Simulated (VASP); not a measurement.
# Dynamics of ZnAu at finite temperature, part 2 of 3

Aim: follow ZnAu in time and read averages from the run. The start is a cell from a database of measured crystal structures.

VASP 6.6.1; PBE with D3(BJ); plane waves and PAW (Au, Zn).

So far. Step 2 (Relax the host): The run ended after 3 ionic steps, 0.002 eV below its first step, once forces and stress met EDIFFG = -0.02.

### 3. Molecular dynamics

System of this step: ZnAu. The structure is cubic, space group Pm-3m (No. 221). The conventional cell has a = 3.135 Å, b = 3.135 Å, c = 3.135 Å, α = 90.00°, β = 90.00°, γ = 90.00°. Au has 8 Zn at 2.71 Å nearest. Nearest to Zn lie 8 Au at 2.71 Å. Farther neighbours are not listed.

Few k-points, a looser threshold and, at fixed cell, a modest cutoff make many steps affordable, at some cost in the accuracy of forces and more in that of pressure. The electronic smearing is set to the highest ionic temperature of the stage, and to no less than 300 K.

File INCAR:

```
SYSTEM = ZnAu
PREC = Normal
ENCUT = 240
EDIFF = 1E-04
NELM = 120
ISMEAR = -1
SIGMA = 0.0259
LREAL = Auto
ALGO = VeryFast
GGA = PE
IVDW = 12
NBANDS = 216
LASPH = .TRUE.
LWAVE = .FALSE.
LCHARG = .FALSE.
KPAR = 4
IBRION = 0
NSW = 210
POTIM = 2
TEBEG = 100
TEEND = 100
ISYM = 0
ISIF = 2
NELMIN = 4
MAXMIX = 40
NBLOCK = 1
RANDOM_SEED = 145935 0 0
NWRITE = 1
MDALGO = 2
SMASS = 1
```

File POSCAR:

```
ZnAu
1.0
    0.0000000000      6.2700072300      6.2700072300
    6.2700072300      0.0000000000      6.2700072300
    6.2700072300      6.2700072300      0.0000000000
Au Zn
16 16
Direct
    0.0000000000      0.0000000000      0.0000000000
    0.5000000000      0.0000000000      0.0000000000
    0.0000000000      0.5000000000      0.0000000000
    0.0000000000      0.0000000000      0.5000000000
    0.2500000000      0.2500000000      0.2500000000
    0.5000000000      0.5000000000      0.0000000000
    0.5000000000      0.0000000000      0.5000000000
    0.7500000000      0.2500000000      0.2500000000
    0.0000000000      0.5000000000      0.5000000000
    0.2500000000      0.7500000000      0.2500000000
    0.2500000000      0.2500000000      0.7500000000
    0.5000000000      0.5000000000      0.5000000000
    0.7500000000      0.7500000000      0.2500000000
    0.7500000000      0.2500000000      0.7500000000
    0.2500000000      0.7500000000      0.7500000000
    0.7500000000      0.7500000000      0.7500000000
    0.1250000000      0.1250000000      0.1250000000
    0.6250000000      0.1250000000      0.1250000000
    0.1250000000      0.6250000000      0.1250000000
    0.1250000000      0.1250000000      0.6250000000
    0.3750000000      0.3750000000      0.3750000000
    0.6250000000      0.6250000000      0.1250000000
    0.6250000000      0.1250000000      0.6250000000
    0.8750000000      0.3750000000      0.3750000000
    0.1250000000      0.6250000000      0.6250000000
    0.3750000000      0.8750000000      0.3750000000
    0.3750000000      0.3750000000      0.8750000000
    0.6250000000      0.6250000000      0.6250000000
    0.8750000000      0.8750000000      0.3750000000
    0.8750000000      0.3750000000      0.8750000000
    0.3750000000      0.8750000000      0.8750000000
    0.8750000000      0.8750000000      0.8750000000
```

File KPOINTS:

```
Automatic mesh
0
Gamma
2 2 2
0 0 0
```

The projector-augmented-wave data sets are Au and Zn (PBE family, release 64).

Run with:

```
mpirun -np 4 vasp_std
```

Output:

```text
[banner, memory and clock lines left out]
running    4 mpi-ranks, on    1 nodes
 distrk:  each k-point on    1 cores,    4 groups
 distr:  one band on    1 cores,    1 groups

 POSCAR found type information on POSCAR AuZn
 POSCAR found :  2 types and      32 ions
 LDA part: xc-table for (Slater+PW92), standard interpolation
 POSCAR, INCAR and KPOINTS ok, starting setup
 FFT: planning ... GRIDC
 FFT: planning ... GRID_SOFT
 FFT: planning ... GRID
 WAVECAR not read
 prediction of wavefunctions initialized - no I/O
 entering main loop
       N       E                     dE             d eps       ncg     rms          rms(c)
RMM:   1     0.107843682634E+04    0.10784E+04   -0.11277E+05  1728   0.118E+03
RMM:   2     0.274388752778E+03   -0.80405E+03   -0.21323E+04  1728   0.273E+02
RMM:   3     0.646937607241E+02   -0.20969E+03   -0.38458E+03  1728   0.964E+01
RMM:   4    -0.425012742059E+02   -0.10720E+03   -0.88628E+02  1728   0.508E+01
RMM:   5    -0.714743669336E+02   -0.28973E+02   -0.24604E+02  1728   0.267E+01
RMM:   6    -0.790749934498E+02   -0.76006E+01   -0.73681E+01  1728   0.149E+01
RMM:   7    -0.810635470023E+02   -0.19886E+01   -0.22576E+01  1728   0.788E+00
RMM:   8    -0.816798841306E+02   -0.61634E+00   -0.73472E+00  1728   0.439E+00
RMM:   9    -0.819240507643E+02   -0.24417E+00   -0.29435E+00  3593   0.234E+00
RMM:  10    -0.819656355468E+02   -0.41585E-01   -0.46836E-01  3526   0.687E-01
RMM:  11    -0.819720740079E+02   -0.64385E-02   -0.74061E-02  3517   0.362E-01
RMM:  12    -0.819737960352E+02   -0.17220E-02   -0.20346E-02  3034   0.144E-01    0.340E+01
RMM:  13    -0.749917465341E+02    0.69820E+01   -0.23336E+01  6359   0.124E+01    0.212E+01
RMM:  14    -0.745480052605E+02    0.44374E+00   -0.62822E-01  4839   0.199E+00    0.971E+00
RMM:  15    -0.744554607149E+02    0.92545E-01   -0.69015E-02  3488   0.844E-01    0.466E-01
RMM:  16    -0.744554837812E+02   -0.23066E-04   -0.39277E-03  3456   0.155E-01    0.208E-01
RMM:  17    -0.744557061962E+02   -0.22242E-03   -0.63450E-04  3060   0.718E-02    0.816E-02
RMM:  18    -0.744556985715E+02    0.76247E-05   -0.24355E-04  2089   0.450E-02
      1 T=   100. E= -.91744097E+02 F= -.92144806E+02 E0= -.92097903E+02  EK= 0.40071E+00 SP= 0.00E+00 SK= 0.00E+00
 bond charge predicted
       N       E                     dE             d eps       ncg     rms          rms(c)
RMM:   1    -0.744477079835E+02    0.79982E-02   -0.17359E+00  3456   0.302E+00    0.150E-01
RMM:   2    -0.744540023632E+02   -0.62944E-02   -0.61726E-02  3456   0.640E-01    0.518E-02
RMM:   3    -0.744547224296E+02   -0.72007E-03   -0.77867E-03  3447   0.204E-01    0.408E-02
RMM:   4    -0.744548526646E+02   -0.13023E-03   -0.14721E-03  3277   0.964E-02    0.453E-02
RMM:   5    -0.744548699545E+02   -0.17290E-04   -0.32109E-04  2511   0.440E-02
      2 T=   100. E= -.91744428E+02 F= -.92143980E+02 E0= -.92097103E+02  EK= 0.39955E+00 SP= 0.45E-10 SK= 0.13E-16
[... from here on, the cycles between the ionic steps are left out ...]
      4 T=    98. E= -.91744829E+02 F= -.92137230E+02 E0= -.92090561E+02  EK= 0.39241E+00 SP= -.50E-05 SK= 0.64E-07
      7 T=    92. E= -.91744771E+02 F= -.92115043E+02 E0= -.92069038E+02  EK= 0.37034E+00 SP= -.76E-04 SK= 0.38E-05
     10 T=    84. E= -.91744715E+02 F= -.92081257E+02 E0= -.92036242E+02  EK= 0.33687E+00 SP= -.37E-03 SK= 0.39E-04
     13 T=    74. E= -.91744692E+02 F= -.92039995E+02 E0= -.91996154E+02  EK= 0.29622E+00 SP= -.11E-02 SK= 0.20E-03
     16 T=    63. E= -.91744673E+02 F= -.91995674E+02 E0= -.91953046E+02  EK= 0.25293E+00 SP= -.26E-02 SK= 0.67E-03
     19 T=    53. E= -.91744657E+02 F= -.91952860E+02 E0= -.91911362E+02  EK= 0.21159E+00 SP= -.51E-02 SK= 0.18E-02
     22 T=    44. E= -.91744638E+02 F= -.91915923E+02 E0= -.91875377E+02  EK= 0.17653E+00 SP= -.90E-02 SK= 0.38E-02
     25 T=    38. E= -.91744627E+02 F= -.91888387E+02 E0= -.91848552E+02  EK= 0.15121E+00 SP= -.14E-01 SK= 0.70E-02
     28 T=    34. E= -.91744619E+02 F= -.91872664E+02 E0= -.91833264E+02  EK= 0.13807E+00 SP= -.22E-01 SK= 0.12E-01
     31 T=    34. E= -.91744613E+02 F= -.91869659E+02 E0= -.91830402E+02  EK= 0.13817E+00 SP= -.31E-01 SK= 0.18E-01
     34 T=    38. E= -.91744621E+02 F= -.91878705E+02 E0= -.91839305E+02  EK= 0.15112E+00 SP= -.42E-01 SK= 0.25E-01
     37 T=    44. E= -.91744631E+02 F= -.91897548E+02 E0= -.91857746E+02  EK= 0.17509E+00 SP= -.54E-01 SK= 0.32E-01
     40 T=    52. E= -.91744659E+02 F= -.91922671E+02 E0= -.91882267E+02  EK= 0.20698E+00 SP= -.69E-01 SK= 0.40E-01
     43 T=    61. E= -.91744679E+02 F= -.91949737E+02 E0= -.91908631E+02  EK= 0.24280E+00 SP= -.84E-01 SK= 0.46E-01
     46 T=    69. E= -.91744703E+02 F= -.91974219E+02 E0= -.91932449E+02  EK= 0.27817E+00 SP= -.10E+00 SK= 0.52E-01
     49 T=    77. E= -.91744731E+02 F= -.91992003E+02 E0= -.91949779E+02  EK= 0.30887E+00 SP= -.12E+00 SK= 0.57E-01
     52 T=    83. E= -.91744741E+02 F= -.92000047E+02 E0= -.91957746E+02  EK= 0.33155E+00 SP= -.14E+00 SK= 0.61E-01
     55 T=    86. E= -.91744739E+02 F= -.91996608E+02 E0= -.91954723E+02  EK= 0.34399E+00 SP= -.16E+00 SK= 0.63E-01
     58 T=    86. E= -.91744730E+02 F= -.91981158E+02 E0= -.91940210E+02  EK= 0.34509E+00 SP= -.17E+00 SK= 0.66E-01
     61 T=    84. E= -.91744705E+02 F= -.91954392E+02 E0= -.91914825E+02  EK= 0.33502E+00 SP= -.19E+00 SK= 0.69E-01
     64 T=    79. E= -.91744700E+02 F= -.91918307E+02 E0= -.91880416E+02  EK= 0.31524E+00 SP= -.21E+00 SK= 0.73E-01
     67 T=    72. E= -.91744664E+02 F= -.91876169E+02 E0= -.91840071E+02  EK= 0.28873E+00 SP= -.24E+00 SK= 0.78E-01
     70 T=    65. E= -.91744611E+02 F= -.91832018E+02 E0= -.91797663E+02  EK= 0.25931E+00 SP= -.26E+00 SK= 0.85E-01
     73 T=    58. E= -.91744545E+02 F= -.91790294E+02 E0= -.91757511E+02  EK= 0.23137E+00 SP= -.28E+00 SK= 0.93E-01
     76 T=    52. E= -.91744500E+02 F= -.91755301E+02 E0= -.91723844E+02  EK= 0.20939E+00 SP= -.30E+00 SK= 0.10E+00
     79 T=    49. E= -.91744455E+02 F= -.91730450E+02 E0= -.91700037E+02  EK= 0.19719E+00 SP= -.33E+00 SK= 0.12E+00
     82 T=    49. E= -.91744427E+02 F= -.91717791E+02 E0= -.91688120E+02  EK= 0.19750E+00 SP= -.35E+00 SK= 0.13E+00
     85 T=    53. E= -.91744423E+02 F= -.91717652E+02 E0= -.91688418E+02  EK= 0.21150E+00 SP= -.38E+00 SK= 0.14E+00
     88 T=    60. E= -.91744420E+02 F= -.91728676E+02 E0= -.91699572E+02  EK= 0.23886E+00 SP= -.41E+00 SK= 0.16E+00
     91 T=    69. E= -.91744412E+02 F= -.91748180E+02 E0= -.91718899E+02  EK= 0.27787E+00 SP= -.44E+00 SK= 0.17E+00
     94 T=    81. E= -.91744414E+02 F= -.91772430E+02 E0= -.91742672E+02  EK= 0.32556E+00 SP= -.47E+00 SK= 0.17E+00
     97 T=    94. E= -.91744428E+02 F= -.91797109E+02 E0= -.91766600E+02  EK= 0.37807E+00 SP= -.50E+00 SK= 0.18E+00
    100 T=   108. E= -.91744454E+02 F= -.91817955E+02 E0= -.91786481E+02  EK= 0.43109E+00 SP= -.54E+00 SK= 0.18E+00
    103 T=   120. E= -.91744469E+02 F= -.91831427E+02 E0= -.91798879E+02  EK= 0.48061E+00 SP= -.57E+00 SK= 0.17E+00
    106 T=   131. E= -.91744486E+02 F= -.91835094E+02 E0= -.91801518E+02  EK= 0.52328E+00 SP= -.60E+00 SK= 0.17E+00
    109 T=   139. E= -.91744492E+02 F= -.91827643E+02 E0= -.91793260E+02  EK= 0.55664E+00 SP= -.63E+00 SK= 0.16E+00
    112 T=   144. E= -.91744512E+02 F= -.91808421E+02 E0= -.91773594E+02  EK= 0.57876E+00 SP= -.66E+00 SK= 0.14E+00
    115 T=   147. E= -.91744469E+02 F= -.91777570E+02 E0= -.91742736E+02  EK= 0.58864E+00 SP= -.69E+00 SK= 0.13E+00
    118 T=   146. E= -.91744435E+02 F= -.91736547E+02 E0= -.91702139E+02  EK= 0.58668E+00 SP= -.71E+00 SK= 0.12E+00
    121 T=   143. E= -.91744381E+02 F= -.91687812E+02 E0= -.91654208E+02  EK= 0.57463E+00 SP= -.74E+00 SK= 0.11E+00
    124 T=   139. E= -.91744328E+02 F= -.91634275E+02 E0= -.91601760E+02  EK= 0.55504E+00 SP= -.76E+00 SK= 0.97E-01
    127 T=   133. E= -.91744306E+02 F= -.91579306E+02 E0= -.91548066E+02  EK= 0.53118E+00 SP= -.78E+00 SK= 0.89E-01
    130 T=   126. E= -.91744264E+02 F= -.91526421E+02 E0= -.91496521E+02  EK= 0.50683E+00 SP= -.81E+00 SK= 0.82E-01
    133 T=   121. E= -.91744238E+02 F= -.91479438E+02 E0= -.91450829E+02  EK= 0.48617E+00 SP= -.83E+00 SK= 0.77E-01
    136 T=   118. E= -.91744209E+02 F= -.91441780E+02 E0= -.91414307E+02  EK= 0.47319E+00 SP= -.85E+00 SK= 0.73E-01
    139 T=   118. E= -.91744184E+02 F= -.91415937E+02 E0= -.91389360E+02  EK= 0.47101E+00 SP= -.87E+00 SK= 0.69E-01
    142 T=   120. E= -.91744188E+02 F= -.91402902E+02 E0= -.91376931E+02  EK= 0.48121E+00 SP= -.89E+00 SK= 0.66E-01
    145 T=   126. E= -.91744192E+02 F= -.91401969E+02 E0= -.91376300E+02  EK= 0.50359E+00 SP= -.91E+00 SK= 0.61E-01
    148 T=   134. E= -.91744200E+02 F= -.91410801E+02 E0= -.91385175E+02  EK= 0.53610E+00 SP= -.93E+00 SK= 0.56E-01
    151 T=   143. E= -.91744213E+02 F= -.91425185E+02 E0= -.91399439E+02  EK= 0.57445E+00 SP= -.94E+00 SK= 0.49E-01
    154 T=   153. E= -.91744188E+02 F= -.91439838E+02 E0= -.91413923E+02  EK= 0.61297E+00 SP= -.96E+00 SK= 0.42E-01
    157 T=   161. E= -.91744141E+02 F= -.91449381E+02 E0= -.91423392E+02  EK= 0.64548E+00 SP= -.97E+00 SK= 0.33E-01
    160 T=   167. E= -.91744180E+02 F= -.91450112E+02 E0= -.91424191E+02  EK= 0.66725E+00 SP= -.99E+00 SK= 0.25E-01
    163 T=   168. E= -.91744156E+02 F= -.91439583E+02 E0= -.91413890E+02  EK= 0.67516E+00 SP= -.10E+01 SK= 0.18E-01
    166 T=   167. E= -.91744170E+02 F= -.91416764E+02 E0= -.91391432E+02  EK= 0.66750E+00 SP= -.10E+01 SK= 0.11E-01
    169 T=   161. E= -.91744150E+02 F= -.91381861E+02 E0= -.91356988E+02  EK= 0.64434E+00 SP= -.10E+01 SK= 0.69E-02
    172 T=   152. E= -.91744113E+02 F= -.91336971E+02 E0= -.91312612E+02  EK= 0.60800E+00 SP= -.10E+01 SK= 0.38E-02
    175 T=   141. E= -.91744083E+02 F= -.91286680E+02 E0= -.91262846E+02  EK= 0.56354E+00 SP= -.10E+01 SK= 0.19E-02
    178 T=   129. E= -.91744043E+02 F= -.91236610E+02 E0= -.91213272E+02  EK= 0.51730E+00 SP= -.10E+01 SK= 0.96E-03
    181 T=   119. E= -.91744038E+02 F= -.91193166E+02 E0= -.91170267E+02  EK= 0.47631E+00 SP= -.10E+01 SK= 0.48E-03
    184 T=   111. E= -.91744052E+02 F= -.91161814E+02 E0= -.91139283E+02  EK= 0.44659E+00 SP= -.10E+01 SK= 0.27E-03
    187 T=   108. E= -.91744061E+02 F= -.91146317E+02 E0= -.91124071E+02  EK= 0.43227E+00 SP= -.10E+01 SK= 0.16E-03
    190 T=   109. E= -.91744072E+02 F= -.91148818E+02 E0= -.91126760E+02  EK= 0.43569E+00 SP= -.10E+01 SK= 0.96E-04
    193 T=   114. E= -.91744110E+02 F= -.91169658E+02 E0= -.91147666E+02  EK= 0.45715E+00 SP= -.10E+01 SK= 0.32E-04
    196 T=   123. E= -.91744143E+02 F= -.91207177E+02 E0= -.91185110E+02  EK= 0.49484E+00 SP= -.10E+01 SK= 0.18E-05
    199 T=   136. E= -.91744221E+02 F= -.91257433E+02 E0= -.91235148E+02  EK= 0.54437E+00 SP= -.10E+01 SK= 0.16E-03
    202 T=   150. E= -.91744296E+02 F= -.91314400E+02 E0= -.91291785E+02  EK= 0.59909E+00 SP= -.10E+01 SK= 0.82E-03
    205 T=   163. E= -.91744348E+02 F= -.91371250E+02 E0= -.91348262E+02  EK= 0.65130E+00 SP= -.10E+01 SK= 0.25E-02
    208 T=   173. E= -.91744425E+02 F= -.91421988E+02 E0= -.91398663E+02  EK= 0.69405E+00 SP= -.10E+01 SK= 0.57E-02
    209 T=   176. E= -.91744439E+02 F= -.91436707E+02 E0= -.91413288E+02  EK= 0.70523E+00 SP= -.10E+01 SK= 0.72E-02
Information: wavefunction orthogonal band  211  0.8942
Information: wavefunction orthogonal band  215  0.8813
 bond charge predicted
 prediction of wavefunctions
       N       E                     dE             d eps       ncg     rms          rms(c)
RMM:   1    -0.737472076875E+02   -0.13469E-01   -0.59637E-03  3471   0.994E-02    0.109E-02
RMM:   2    -0.737472426394E+02   -0.34952E-04   -0.36654E-04  2427   0.418E-02    0.142E-02
RMM:   3    -0.737472506792E+02   -0.80398E-05   -0.85920E-05  1957   0.160E-02    0.128E-02
RMM:   4    -0.737472520376E+02   -0.13584E-05   -0.16880E-05  1210   0.745E-03
    210 T=   178. E= -.91744462E+02 F= -.91450095E+02 E0= -.91426594E+02  EK= 0.71460E+00 SP= -.10E+01 SK= 0.89E-02
Information: wavefunction orthogonal band  205  0.8362
Information: wavefunction orthogonal band  211  0.8969
Information: wavefunction orthogonal band  216  0.8844
 bond charge predicted
 prediction of wavefunctions
 wavefunctions rotated
```

It took 50 min on 4 MPI ranks of Intel Xeon 6975P-C (Granite Rapids), shared host; peak memory 2.6 GiB.

### A fault in the set-up: the k mesh of a metal's dynamics

The dynamics in step 3 has a 2×2×2 mesh on 32 atoms. A supercell needs fewer k points than a small cell, but a metal's forces depend on its Fermi surface, which so few points may not resolve. VASP doesn't warn of that. Single points on the positions of the run's POSCAR and of its CONTCAR, with a tighter EDIFF, measure it:

| k mesh | r.m.s. force error at CONTCAR (meV/Å) | energy at CONTCAR less that at POSCAR (meV/atom) | wall time |
| --- | --- | --- | --- |
| 2×2×2 | 41.9 | 21.7 | 3.1 min on 4 ranks, 2 runs |
| 3×3×3 | 11.1 | 24.4 | 6.2 min on 4 ranks, 2 runs |
| 4×4×4 | 9.8 | 24.4 | 13 min on 4 ranks, 2 runs |
| 5×5×5 | 8.3 | 25.4 | 28 min on 4 ranks, 2 runs |
| 6×6×6 | reference | 24.3 | 26 min on 8 ranks, 2 runs |

On the first mesh the force components are off by 42 meV/Å (17 % of the r.m.s. force), and the energy difference by 2.6 meV/atom. On 4×4×4 those errors are 9.8 meV/Å (3.9 % of the r.m.s. force) and 0.1 meV/atom.

Below, "first run" is the dynamics in step 3. The rerun repeats the dynamics from the same start on the 4×4×4 mesh. Changes from the first run's INCAR to the rerun's:

```diff
-KPAR = 4
+KPAR = 32
```

The rerun's KPOINTS:

```
Automatic mesh
0
Gamma
4 4 4
0 0 0
```

KPAR sets how the ranks divide the work, and VASP may round the number of bands up to suit it. The runs side by side (means are over each run's second half):

| run | k mesh | mean temperature (K) | mean potential energy above the first step (meV/atom) | r.m.s. displacement at the end, less the common drift (Å) | wall time |
| --- | --- | --- | --- | --- | --- |
| first run | 2×2×2 | 139 | 22.3 | 0.20 | 50 min on 4 ranks |
| the same again | 2×2×2 | 139 | 22.3 | 0.20 | 21 min on 16 ranks |
| rerun | 4×4×4 | 143 | 22.9 | 0.18 | 77 min on 32 ranks |

The first run was on 4 MPI ranks of Intel Xeon 6975P-C (Granite Rapids), shared host. The later ones used another build of VASP 6.6.1, on AMD EPYC (Zen 3, Zen 4 and Zen 5) in virtual machines on shared hosts, so their times compare only roughly.

The mean temperature goes from 139 to 143 K, the mean potential energy above the first step goes from 22.3 to 22.9 meV/atom and the r.m.s. displacement at the end, less the common drift goes from 0.20 to 0.18 Å (-11.8 %). Values from runs this short scatter by chance, so the single points are the cleaner test. An error of the size that they show can bias averages and structure, though runs this short can't measure by how much.

(Continued in part 3 of 3.)

[Lines on the potential files, build, host, timing and source positions are cut from VASP's logs without a mark.]

[Logs are printed without paths, hosts, clocks, repeated set-up lines and the standing remarks that a program may print on its own settings, such as how far it seeks lower states.]

[Hosts, paths, dates, database ids (printed as entryN), source tags and the programs' standing remarks are cut or masked in the printed files.]

[Runs that stopped without an error message from VASP are left out.]
